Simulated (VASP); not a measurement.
MgO:

```
CELL_PARAMETERS angstrom
3.30779 0.00000 0.00000
-1.65389 2.86463 0.00000
0.00000 0.00000 4.98288
ATOMIC_POSITIONS crystal
Mg 0.33333 0.66667 0.00216
Mg 0.66667 0.33333 0.50216
O 0.33333 0.66667 0.40244
O 0.66667 0.33333 0.90244
```

Base run:

* Program: VASP 6.6.1
* Functional: LDA
* Potentials or basis: VASP PAW LDA potentials, release 64 (Mg, O)
* Cutoff: 520 eV
* k mesh: 9 × 9 × 6
* Occupations: gaussian, width 0.05 eV
* Spin: no spin polarisation

Its results: band gap on the k mesh 3.36 eV, direct; pressure -5.4 GPa; largest force 0.048 eV/Å.

The run is repeated on the same cell with these changes: potentials or basis from VASP PAW LDA potentials, release 64 (Mg, O) to VASP PAW LDA potentials, release 64 (Mg_sv, O); cutoff from 520 eV to 600 eV; further incar settings from ALGO = Normal; EDIFF = 1e-06; NBANDS = 16 to ALGO = Normal; EDIFF = 1e-06; NBANDS = 24; valence electrons from 16 to 32. What comes out?

Band gap on the k mesh 3.37 eV, direct; pressure -4.0 GPa; largest force 0.032 eV/Å.

Caveats: the cutoff is under 1.25 times the usual one of these potentials, so pressure, stress and relaxed cells hold a basis-set (Pulay) error (some runs).

A k mesh can miss the band edges.

A closer look at the VASP input:

A setting needs another look in one of the VASP runs behind these results (MgO, LDA, 9×9×6 mesh, Mg_sv). ENCUT = 600 eV leaves little margin over the default cutoff (ENMAX) of the Mg_sv potential. An incomplete basis shows most in the stress, where it acts as a false pressure (Pulay stress), and so also in a relaxed cell. The usual choice for stresses is about 1.3 times the largest ENMAX.

So the calculation was run again with this line in the INCAR, all else as before:

```
ENCUT = 650
```

|  | first run | second run |
| --- | --- | --- |
| pressure (GPa) | -4.03 | -4.34 |
| gap on the k mesh (eV) | 3.37 | 3.37 |
| largest force on an atom (eV/Å) | 0.032 | 0.030 |

With the change the pressure falls by 0.31 GPa. As far as this setting goes, the second run's values are the better ones. The other settings and the input cell are as before, and weren't tested.

Both runs used VASP 6.6.1, the later one in a build with local bug fixes that don't change this comparison. The second took 32 s on one core of an Intel Xeon 6975P-C, on a shared host.

Command line of the runs: `mpirun -np 1 vasp_std > vasp.out`
